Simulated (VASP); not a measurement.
# Adsorption of H2S on Si(100), buckled dimers, part 2 of 10

Does H2S stick to Si(100), buckled dimers, and does it stay whole? The molecule starts over a lower dimer atom site, upright.

VASP 6.6.1, plane waves and PAW; the level of theory is named at each step.

So far: Set-up; Surface relaxation.

### Step 2. Surface relaxation (continued)

Level of this step: PBE with D3(BJ); plane waves and PAW (Si, H) (VASP).

Step by step:

| step | energy less that of the first step (eV) | largest force (eV/Å) |
| --- | --- | --- |
| 1 | 0.0000 | 1.3232 |
| 2 | -0.4049 | 0.9888 |
| 3 | -0.8208 | 0.7189 |
| 4 | -0.8363 | 0.6586 |
| 5 | -0.8380 | 0.6689 |
| 6 | -0.9551 | 0.4160 |
| 7 | -0.9855 | 0.5038 |
| 8 | -1.0497 | 0.2999 |
| 9 | -1.0596 | 0.3192 |
| 10 | -1.0803 | 0.1241 |
| 11 | -1.0850 | 0.1341 |
| 12 | -1.0916 | 0.1011 |
| 13 | -1.0919 | 0.1187 |
| 14 | -1.0962 | 0.0791 |
| 15 | -1.0967 | 0.0733 |
| 16 | -1.0988 | 0.0423 |
| 17 | -1.0991 | 0.0505 |
| 18 | -1.0999 | 0.0479 |
| 19 | -1.1000 | 0.0397 |
| 20 | -1.1003 | 0.0208 |

The atoms that moved most (Å):

| atom | dx | dy | dz | length |
| --- | --- | --- | --- | --- |
| Si23 | 0.000 | -0.230 | -0.202 | 0.306 |
| Si22 | 0.000 | 0.230 | -0.202 | 0.306 |
| Si21 | 0.000 | -0.128 | -0.176 | 0.218 |
| Si24 | 0.000 | 0.128 | -0.176 | 0.218 |
| Si18 | -0.115 | 0.093 | 0.017 | 0.149 |
| Si19 | -0.115 | -0.093 | 0.017 | 0.149 |
| Si20 | 0.115 | -0.093 | 0.017 | 0.149 |
| Si17 | 0.115 | 0.093 | 0.017 | 0.149 |

The relaxed structure:

```cif
data_structure
_symmetry_space_group_name_H-M 'P 1'
_symmetry_Int_Tables_number 1
_cell_length_a 7.7075
_cell_length_b 7.7075
_cell_length_c 25.7345
_cell_angle_alpha 90.000
_cell_angle_beta 90.000
_cell_angle_gamma 90.000
_cell_volume 1528.76
loop_
_atom_site_label
_atom_site_type_symbol
_atom_site_fract_x
_atom_site_fract_y
_atom_site_fract_z
_atom_site_occupancy
Si1 Si 0.00000 0.00000 0.33040 1
Si2 Si 0.50000 0.00000 0.33040 1
Si3 Si 0.00000 0.50000 0.33040 1
Si4 Si 0.50000 0.50000 0.33040 1
Si5 Si 0.25000 0.00000 0.38335 1
Si6 Si 0.75000 0.00000 0.38335 1
Si7 Si 0.25000 0.50000 0.38335 1
Si8 Si 0.75000 0.50000 0.38335 1
Si9 Si 0.25000 0.24895 0.43321 1
Si10 Si 0.75000 0.25105 0.43321 1
Si11 Si 0.25000 0.74882 0.43877 1
Si12 Si 0.75000 0.75118 0.43877 1
Si13 Si 0.00000 0.25000 0.48407 1
Si14 Si 0.50000 0.25000 0.48407 1
Si15 Si 0.00000 0.75000 0.49350 1
Si16 Si 0.50000 0.75000 0.49350 1
Si17 Si 0.01494 0.01211 0.54284 1
Si18 Si 0.48506 0.01211 0.54284 1
Si19 Si 0.98506 0.48789 0.54284 1
Si20 Si 0.51494 0.48789 0.54284 1
Si21 Si 0.25000 0.08067 0.59995 1
Si22 Si 0.75000 0.12716 0.57172 1
Si23 Si 0.25000 0.37284 0.57172 1
Si24 Si 0.75000 0.41933 0.59995 1
H25 H 0.00000 0.14306 0.29144 1
H26 H 0.00000 0.85694 0.29144 1
H27 H 0.50000 0.14306 0.29144 1
H28 H 0.50000 0.85694 0.29144 1
H29 H 0.00000 0.64306 0.29144 1
H30 H 0.00000 0.35694 0.29144 1
H31 H 0.50000 0.64306 0.29144 1
H32 H 0.50000 0.35694 0.29144 1
```

Numbers from this step:

```yaml
electronic_cycles: 167
electrons: 104
free_energy_toten: -156.6209 eV
fermi_energy: -1.524 eV
metallic: no
dipole_moment: 0, 0, 0.02708 e·Å
gap_on_the_k_mesh: 0.2371 eV
least_direct_gap_on_the_k_mesh: 0.484 eV
```

The run ended after 20 ionic steps, 1.100 eV below its first step, once the forces on the free atoms met EDIFFG = -0.03.

VASP counts the dipole in electrons times Å, so a positive number points the physical dipole along −c.

### Step 3. Vacuum level and density of states

A static run writes the electrostatic potential without exchange and correlation (LVHAR), which is flat in the vacuum and gives the level to count from. The dipole correction cancels the field that unlike faces would set up across the vacuum.

File INCAR:

```
SYSTEM = Si3H
PREC = Normal
ENCUT = 300
EDIFF = 1E-06
NELM = 120
ISMEAR = 0
SIGMA = 0.05
LREAL = Auto
ALGO = Fast
GGA = PE
IVDW = 12
NBANDS = 80
LORBIT = 11
LWAVE = .FALSE.
LCHARG = .TRUE.
LASPH = .TRUE.
IDIPOL = 3
LDIPOL = .TRUE.
DIPOL = 0.5 0.5 0.419
LVHAR = .TRUE.
LVACPOTAV = .TRUE.
LELF = .TRUE.
NEDOS = 1500
```

File POSCAR:

```
Si3H
1.0
    7.7074639149      0.0000000000      0.0000000000
    0.0000000000      7.7074639149      0.0000000000
    0.0000000000      0.0000000000     25.7344880000
Si H
24 8
Direct
    0.0000000000      0.0000000000      0.3304037000
    0.5000000000      0.0000000000      0.3304037000
    0.0000000000      0.5000000000      0.3304037000
    0.5000000000      0.5000000000      0.3304037000
    0.2500000000      0.0000000000      0.3833482100
    0.7500000000      0.0000000000      0.3833482100
    0.2500000000      0.5000000000      0.3833482100
    0.7500000000      0.5000000000      0.3833482100
    0.2500000000      0.2489542097      0.4332057794
    0.7500000000      0.2510457903      0.4332057794
    0.2500000000      0.7488232373      0.4387710006
    0.7500000000      0.7511767627      0.4387710006
    0.0000000000      0.2500000000      0.4840724844
    0.5000000000      0.2500000000      0.4840724844
    0.0000000000      0.7500000000      0.4934985786
    0.5000000000      0.7500000000      0.4934985786
    0.0149375443      0.0121097188      0.5428376727
    0.4850624557      0.0121097188      0.5428376727
    0.9850624557      0.4878902812      0.5428376727
    0.5149375443      0.4878902812      0.5428376727
    0.2500000000      0.0806674475      0.5999478249
    0.7500000000      0.1271562864      0.5717161893
    0.2500000000      0.3728437136      0.5717161893
    0.7500000000      0.4193325525      0.5999478249
    0.0000000000      0.1430561400      0.2914377000
    0.0000000000      0.8569438600      0.2914377000
    0.5000000000      0.1430561400      0.2914377000
    0.5000000000      0.8569438600      0.2914377000
    0.0000000000      0.6430561400      0.2914377000
    0.0000000000      0.3569438600      0.2914377000
    0.5000000000      0.6430561400      0.2914377000
    0.5000000000      0.3569438600      0.2914377000
```

File KPOINTS:

```
Automatic mesh
0
Gamma
3 3 1
0 0 0
```

The projector-augmented-wave data sets are Si and H (PBE family, release 64).

Started as:

```console
mpirun -np 8 vasp_std
```

The log of the run:

```text
[banner, memory and clock lines left out]
running    8 mpi-ranks, on    1 nodes
 distrk:  each k-point on    8 cores,    1 groups
 distr:  one band on    1 cores,    8 groups

 POSCAR found type information on POSCAR SiH
 POSCAR found :  2 types and      32 ions
|                                                                             |
|           W    W    AA    RRRRR   N    N  II  N    N   GGGG   !!!           |
|           W    W   A  A   R    R  NN   N  II  NN   N  G    G  !!!           |
|           W    W  A    A  R    R  N N  N  II  N N  N  G       !!!           |
|           W WW W  AAAAAA  RRRRR   N  N N  II  N  N N  G  GGG   !            |
|           WW  WW  A    A  R   R   N   NN  II  N   NN  G    G                |
|           W    W  A    A  R    R  N    N  II  N    N   GGGG   !!!           |
|                                                                             |
|     For optimal performance we recommend to set                             |
|       NCORE = 2 up to number-of-cores-per-socket                            |
|     NCORE specifies how many cores store one orbital (NPAR=cpu/NCORE).      |
|     This setting can greatly improve the performance of VASP for DFT.       |
|     The default, NCORE=1 might be grossly inefficient on modern             |
|     multi-core architectures or massively parallel machines. Do your [...]  |
|     Unfortunately you need to use the default for GW and RPA                |
|     calculations (for HF NCORE is supported but not extensively tested      |
|     yet).                                                                   |
|                                                                             |

 LDA part: xc-table for (Slater+PW92), standard interpolation
 POSCAR, INCAR and KPOINTS ok, starting setup
 FFT: planning ... GRIDC
 FFT: planning ... GRID_SOFT
 FFT: planning ... GRID
 WAVECAR not read
 entering main loop
       N       E                     dE             d eps       ncg     rms          rms(c)
DAV:   1     0.381427012754E+03    0.38143E+03   -0.25002E+04   656   0.610E+02
DAV:   2    -0.111352181581E+03   -0.49278E+03   -0.47315E+03   872   0.151E+02
DAV:   3    -0.154346432324E+03   -0.42994E+02   -0.42364E+02   768   0.450E+01
[... 3 lines left out ...]
RMM:   7    -0.150456331546E+03    0.14427E+01   -0.50441E+00   719   0.457E+00    0.153E+00
RMM:   8    -0.150415604584E+03    0.40727E-01   -0.44538E-01   796   0.187E+00    0.849E-01
RMM:   9    -0.150397462074E+03    0.18143E-01   -0.15544E-01   800   0.972E-01    0.335E-01
RMM:  10    -0.150398714133E+03   -0.12521E-02   -0.39586E-02   901   0.470E-01    0.270E-01
RMM:  11    -0.150397721538E+03    0.99259E-03   -0.69892E-03   799   0.216E-01    0.115E-01
RMM:  12    -0.150397390298E+03    0.33124E-03   -0.46625E-03   821   0.154E-01    0.620E-02
RMM:  13    -0.150399120901E+03   -0.17306E-02   -0.13303E-03   833   0.900E-02    0.351E-02
RMM:  14    -0.150400532350E+03   -0.14114E-02   -0.63406E-04   815   0.550E-02    0.202E-02
RMM:  15    -0.150401380407E+03   -0.84806E-03   -0.25056E-04   866   0.341E-02    0.127E-02
RMM:  16    -0.150401895145E+03   -0.51474E-03   -0.75765E-05   811   0.184E-02    0.794E-03
RMM:  17    -0.150402191735E+03   -0.29659E-03   -0.26877E-05   785   0.116E-02    0.448E-03
RMM:  18    -0.150402358763E+03   -0.16703E-03   -0.15243E-05   726   0.759E-03    0.282E-03
RMM:  19    -0.150402481350E+03   -0.12259E-03   -0.97636E-06   737   0.595E-03    0.126E-03
RMM:  20    -0.150402519018E+03   -0.37668E-04   -0.37670E-06   665   0.356E-03    0.117E-03
RMM:  21    -0.150402546072E+03   -0.27054E-04   -0.17039E-06   630   0.227E-03    0.690E-04
RMM:  22    -0.150402561637E+03   -0.15565E-04   -0.81568E-07   579   0.156E-03    0.473E-04
RMM:  23    -0.150402567741E+03   -0.61034E-05   -0.39254E-07   494   0.108E-03    0.358E-04
RMM:  24    -0.150402569262E+03   -0.15212E-05   -0.91940E-08   346   0.752E-04    0.152E-04
RMM:  25    -0.150402569419E+03   -0.15687E-06   -0.18589E-08   247   0.634E-04
|                                                                             |
|           W    W    AA    RRRRR   N    N  II  N    N   GGGG   !!!           |
|           W    W   A  A   R    R  NN   N  II  NN   N  G    G  !!!           |
|           W    W  A    A  R    R  N N  N  II  N N  N  G       !!!           |
|           W WW W  AAAAAA  RRRRR   N  N N  II  N  N N  G  GGG   !            |
|           WW  WW  A    A  R   R   N   NN  II  N   NN  G    G                |
|           W    W  A    A  R    R  N    N  II  N    N   GGGG   !!!           |
|                                                                             |
|     Did not find any points to average over, which means that no vacuum     |
|     field-free region was found. Please increase the size of  your cell     |
|     in the dimension of the dipole correction to obtain accurate            |
|     workfunction values.                                                    |
|                                                                             |

   1 F= -.15662096E+03 E0= -.15662094E+03  d E =-.449919E-04
```

It took 27 s on 8 MPI ranks of Intel Xeon 6975P-C (Granite Rapids), shared host; peak memory 1.6 GiB; 2.8 min of CPU time.

Parts of OUTCAR (step 3):

```text
 Found      4 irreducible k-points:

   NELECT =     104.0000    total number of electrons

 dipolmoment           0.000000      0.000000      0.028358 electrons x Angstroem

 E-fermi :  -1.5239

 k-point     1 :       0.0000    0.0000    0.0000
  band No.  band energies     occupation
    ...
     48      -2.2894      2.00000
     49      -2.1792      2.00000
     50      -2.1402      2.00000
     51      -1.9108      2.00000
     52      -1.8961      2.00000
     53      -1.4122      0.00159
     54      -0.5702      0.00000
     55      -0.4877      0.00000
     56      -0.4002      0.00000
     57      -0.1785      0.00000
    ...

 k-point     2 :       0.3333    0.0000    0.0000
  band No.  band energies     occupation
    ...
     48      -2.6174      2.00000
     49      -2.2653      2.00000
     50      -2.1947      2.00000
     51      -2.0779      2.00000
     52      -1.7350      2.00000
     53      -0.7867      0.00000
     54      -0.6428      0.00000
     55       0.0150      0.00000
     56       0.2030      0.00000
     57       0.4167      0.00000
    ...

 Edisp (eV)   -6.21839

  Total      -5.60940     4.51762    -6.21955     0.00000     0.00000     0.00000
  in kB      -5.87880     4.73458    -6.51825     0.00000     0.00000     0.00000
  external pressure =       -2.55 kB  Pullay stress =        0.00 kB

 POSITION                                       TOTAL-FORCE (eV/Angst)
 -----------------------------------------------------------------------------------
      0.00000      0.00000      8.50277         0.002437     -0.158253     -0.272144
      3.85373      0.00000      8.50277        -0.002437     -0.158253     -0.272144
      0.00000      3.85373      8.50277        -0.002437      0.158253     -0.272144
      3.85373      3.85373      8.50277         0.002437      0.158253     -0.272144
      1.92687      0.00000      9.86527         0.000000     -0.456162     -0.314350
      5.78060      0.00000      9.86527         0.000000     -0.306634     -0.299392
      1.92687      3.85373      9.86527        -0.000000      0.306634     -0.299392
      5.78060      3.85373      9.86527         0.000000      0.456162     -0.314350
      1.92687      1.91881     11.14833         0.000000     -0.020284     -0.000838
      5.78060      1.93493     11.14833         0.000000      0.020284     -0.000838
      1.92687      5.77153     11.29155         0.000000      0.000336     -0.018740
      5.78060      5.78967     11.29155         0.000000     -0.000336     -0.018740
      0.00000      1.92687     12.45736         0.000000      0.000000      0.002887
      3.85373      1.92687     12.45736         0.000000      0.000000      0.002887
      0.00000      5.78060     12.69993         0.000000      0.000000      0.003459
      3.85373      5.78060     12.69993         0.000000      0.000000      0.003459
      0.11513      0.09334     13.96965         0.005499     -0.001605     -0.009712
      3.73860      0.09334     13.96965        -0.005499     -0.001605     -0.009712
      7.59233      3.76040     13.96965        -0.005499      0.001605     -0.009712
      3.96886      3.76040     13.96965         0.005499      0.001605     -0.009712
      1.92687      0.62174     15.43935         0.000000      0.004229     -0.004365
      5.78060      0.98005     14.71282         0.000000     -0.013336     -0.000861
      1.92687      2.87368     14.71282         0.000000      0.013336     -0.000861
      5.78060      3.23199     15.43935         0.000000     -0.004229     -0.004365
      0.00000      1.10260      7.50000         0.005197      0.129057      0.315742
      0.00000      6.60486      7.50000        -0.011203     -0.108976      0.282214
      3.85373      1.10260      7.50000        -0.005197      0.129057      0.315742
      3.85373      6.60486      7.50000         0.011203     -0.108976      0.282214
      0.00000      4.95633      7.50000         0.011203      0.108976      0.282214
      0.00000      2.75113      7.50000        -0.005197     -0.129057      0.315742
      3.85373      4.95633      7.50000        -0.011203      0.108976      0.282214
      3.85373      2.75113      7.50000         0.005197     -0.129057      0.315742
 -----------------------------------------------------------------------------------
    total drift:                                0.000000     -0.000000      0.016648

  FREE ENERGIE OF THE ION-ELECTRON SYSTEM (eV)
  ---------------------------------------------------
  free  energy   TOTEN  =      -156.6209634776 eV

  energy  without entropy=     -156.6209184857  energy(sigma->0) =     -156.62094098

 vacuum level on the upper side and lower side of the slab         3.493         3.407

 total charge
# of ion       s       p       d       tot
------------------------------------------
    1        0.745   1.000   0.000   1.745
    2        0.745   1.000   0.000   1.745
    3        0.745   1.000   0.000   1.745
    4        0.745   1.000   0.000   1.745
    5        0.746   0.952   0.000   1.699
    6        0.746   0.951   0.000   1.698
    7        0.746   0.951   0.000   1.698
    8        0.746   0.952   0.000   1.699
    9        0.754   0.971   0.000   1.725
   10        0.754   0.971   0.000   1.725
   11        0.750   0.911   0.000   1.661
   12        0.750   0.911   0.000   1.661
   13        0.764   0.922   0.000   1.686
   14        0.764   0.922   0.000   1.686
   15        0.750   0.907   0.000   1.658
   16        0.750   0.907   0.000   1.658
   17        0.758   0.908   0.000   1.666
   18        0.758   0.908   0.000   1.666
   19        0.758   0.908   0.000   1.666
   20        0.758   0.908   0.000   1.666
   21        0.825   0.814   0.000   1.639
   22        0.813   0.815   0.000   1.628
   23        0.813   0.815   0.000   1.628
   24        0.825   0.814   0.000   1.639
   25        0.572   0.015   0.000   0.586
   26        0.573   0.015   0.000   0.587
   27        0.572   0.015   0.000   0.586
   28        0.573   0.015   0.000   0.587
   29        0.573   0.015   0.000   0.587
   30        0.572   0.015   0.000   0.586
   31        0.573   0.015   0.000   0.587
   32        0.572   0.015   0.000   0.586
--------------------------------------------------
tot         22.888  22.239   0.000  45.127

[... 8 parts as in an earlier step ...]

[... 4 further parts left out ...]
```

Numbers from this step:

| Property | Result |
| --- | --- |
| electronic cycles | 25 |
| free energy (TOTEN) | -156.6210 eV |
| dipole moment | 0, 0, 0.02836 e·Å |
| vacuum levels | 3.493, 3.407 eV |
| ionisation potentials of the upper and lower face | 5.142, 5.056 eV |
| electron affinities of the upper and lower face | 4.905, 4.819 eV |
| gap on the k-mesh | 0.2370 eV |
| least direct gap on the k-mesh | 0.4839 eV |

The density of states has structure finer than the step of the table below, so its rows give means over 0.5 eV, whole bins alone (the curve runs from -12.0 to 5.49 eV). Peaks (eV: height): total -2.23: 30.0, 3.35: 28.0, 3.65: 31.6, 4.42: 30.0; Si s -10.31: 6.04, -9.30: 8.87, -8.71: 6.39, -8.59: 7.95; Si p -2.23: 8.96, -1.70: 9.13, -1.40: 7.81, -0.99: 8.55; H s -4.79: 2.04, -4.13: 1.74, -3.90: 2.07, -2.23: 2.36.

Means over bins of 0.059 eV. Table of density of states by energy, zero at the valence-band top; means over each step; values in states/eV/cell:

| energy (eV) | total | Si s | Si p | H s |
| --- | --- | --- | --- | --- |
| -11.5 | 1.57 | 0.654 | 0.0201 | 0.00311 |
| -11.0 | 2.46 | 1.02 | 0.0456 | 0.00462 |
| -10.5 | 6.07 | 2.48 | 0.167 | 0.0537 |
| -10.0 | 3.44 | 1.42 | 0.0884 | 0.0506 |
| -9.5 | 10.7 | 4.43 | 0.391 | 0.151 |
| -9.0 | 4.45 | 1.82 | 0.169 | 0.147 |
| -8.5 | 13.3 | 5.25 | 0.627 | 0.549 |
| -8.0 | 7.11 | 2.79 | 0.375 | 0.375 |
| -7.5 | 4.58 | 1.78 | 0.351 | 0.125 |
| -7.0 | 5.14 | 1.75 | 0.472 | 0.294 |
| -6.5 | 6.78 | 2.19 | 0.775 | 0.339 |
| -6.0 | 9.98 | 2.81 | 1.48 | 0.301 |
| -5.5 | 7.15 | 1.92 | 1.09 | 0.306 |
| -5.0 | 5.40 | 1.000 | 0.888 | 0.544 |
| -4.5 | 7.26 | 1.34 | 1.29 | 0.604 |
| -4.0 | 7.90 | 0.520 | 1.70 | 1.16 |
| -3.5 | 13.4 | 0.953 | 3.67 | 0.460 |
| -3.0 | 14.7 | 0.649 | 4.42 | 0.493 |
| -2.5 | 16.3 | 0.502 | 5.19 | 0.891 |
| -2.0 | 19.0 | 0.526 | 6.34 | 0.913 |
| -1.5 | 18.0 | 0.318 | 6.29 | 0.914 |
| -1.0 | 11.1 | 0.158 | 4.15 | 0.321 |
| -0.5 | 8.44 | 0.273 | 2.90 | 0.192 |
| 0.0 | 5.38 | 0.335 | 1.69 | 0.0242 |
| 0.5 | 1.08 | 0.109 | 0.213 | 0.00132 |
| 1.0 | 6.97 | 0.405 | 1.73 | 0.0348 |
| 1.5 | 2.87 | 0.256 | 0.422 | 0.0107 |
| 2.0 | 11.4 | 1.29 | 1.51 | 0.178 |
| 2.5 | 14.1 | 1.41 | 2.08 | 0.175 |
| 3.0 | 17.0 | 1.64 | 2.70 | 0.170 |
| 3.5 | 21.3 | 1.43 | 3.64 | 0.252 |
| 4.0 | 18.3 | 0.938 | 3.32 | 0.163 |
| 4.5 | 19.1 | 1.25 | 3.38 | 0.169 |
| 5.0 | 0.497 | 0.0404 | 0.100 | 0.00388 |

The planar average of the electrostatic potential oscillates, so the rows of the table below give means over windows of 1.38 Å about each position, cut where the curve ends. Its maxima inside the range that stand out by 2 % of the span (Å: eV): 9.2: -3.11, 10.6: -3.35, 11.9: -3.54, 13.2: -3.32. Its minima: 8.5: -7.15, 9.9: -7.75, 11.3: -7.64, 12.5: -7.35, 14.1: -9.14.

Zero at the Fermi level. Table of planar average of the electrostatic potential by height; means over each step:

| height (Å) | planar average of the electrostatic potential (eV) |
| --- | --- |
| 0.69 | 4.93 |
| 2.07 | 4.93 |
| 3.45 | 4.93 |
| 4.83 | 4.93 |
| 6.21 | 4.73 |
| 7.59 | 0.289 |
| 8.97 | -5.34 |
| 10.35 | -5.68 |
| 11.73 | -5.66 |
| 13.11 | -5.58 |
| 14.49 | -7.09 |
| 15.87 | 0.0811 |
| 17.25 | 4.76 |
| 18.63 | 5.01 |
| 20.01 | 5.02 |
| 21.39 | 5.02 |
| 22.77 | 5.01 |
| 24.15 | 4.94 |
| 25.53 | 4.93 |

### A fault in the set-up: too few bands for the density of states

The density-of-states run of Si3H at PBE with D3(BJ) has 80 bands, 28 more than its electrons fill. That is enough for the energy, but a density of states only holds the bands that were computed. Where they run out the curve falls to zero, though the cell has states there, and VASP doesn't warn of that.

Below, "first run" is the density-of-states run of Si3H at PBE with D3(BJ). The reruns have more bands, on the first run's k mesh, so they test the bands alone. Changes from the first run's INCAR to the rerun's:

```diff
-NBANDS = 80
+NBANDS = 136
```

Started by `mpirun -np 8 vasp_std`, the last run ends with:

```text
RMM:  22    -0.150402565196E+03   -0.98459E-05   -0.23857E-07  1309   0.649E-04    0.278E-04
RMM:  23    -0.150402568494E+03   -0.32977E-05   -0.69830E-08  1210   0.415E-04    0.142E-04
RMM:  24    -0.150402569392E+03   -0.89751E-06   -0.19476E-08  1117   0.315E-04
```

The runs side by side (densities are for the whole cell, with energies counted from the valence-band top):

| run | bands | mean density of states from 3 to 4 eV (states/eV) | mean density of states from 4 to 5 eV (states/eV) | mean density of states from 5 to 6 eV (states/eV) | wall time |
| --- | --- | --- | --- | --- | --- |
| first run | 80 | 19.1 | 14.6 | 0.0 | 27 s on 8 ranks |
| the same again | 80 | 19.1 | 14.6 | 0.0 | 26 s on 8 ranks |
| test | 112 | 19.0 | 20.6 | 22.0 | 54 s on 8 ranks |
| rerun | 136 | 18.9 | 20.6 | 22.0 | 46 s on 8 ranks |

The last two rows agree within 0.1 states/eV, so the tabulated values have converged to about that. The first run was on 8 MPI ranks of Intel Xeon 6975P-C (Granite Rapids), shared host. The later ones used another build of VASP 6.6.1, on AMD EPYC (Zen 4) in virtual machines on shared hosts.

The mean density of states from 4 to 5 eV goes from 14.6 to 20.6 states/eV (+41.6 %) and the mean density of states from 5 to 6 eV goes from 0.0 to 22.0 states/eV. The first run has enough bands up to roughly 4.5 eV. By 6 eV it lacks about 28 states of the cell, so its fall at the top, and any peak or share read in that range, come from the number of bands.

(Part 2 of 10 ends here.)

[Lines on the potential files, build, host, timing and source positions are cut from VASP's logs without a mark.]

[Logs are printed without paths, hosts, clocks, repeated set-up lines and the standing remarks that a program may print on its own settings, such as how far it seeks lower states.]

[Hosts, paths, dates, database ids (printed as entryN), source tags and the programs' standing remarks are cut or masked in the printed files.]

[Runs that stopped without an error message from VASP are left out.]

[In band tables of VASP the shares of atoms and orbitals are scaled to a sum of 1 inside the atoms' spheres.]
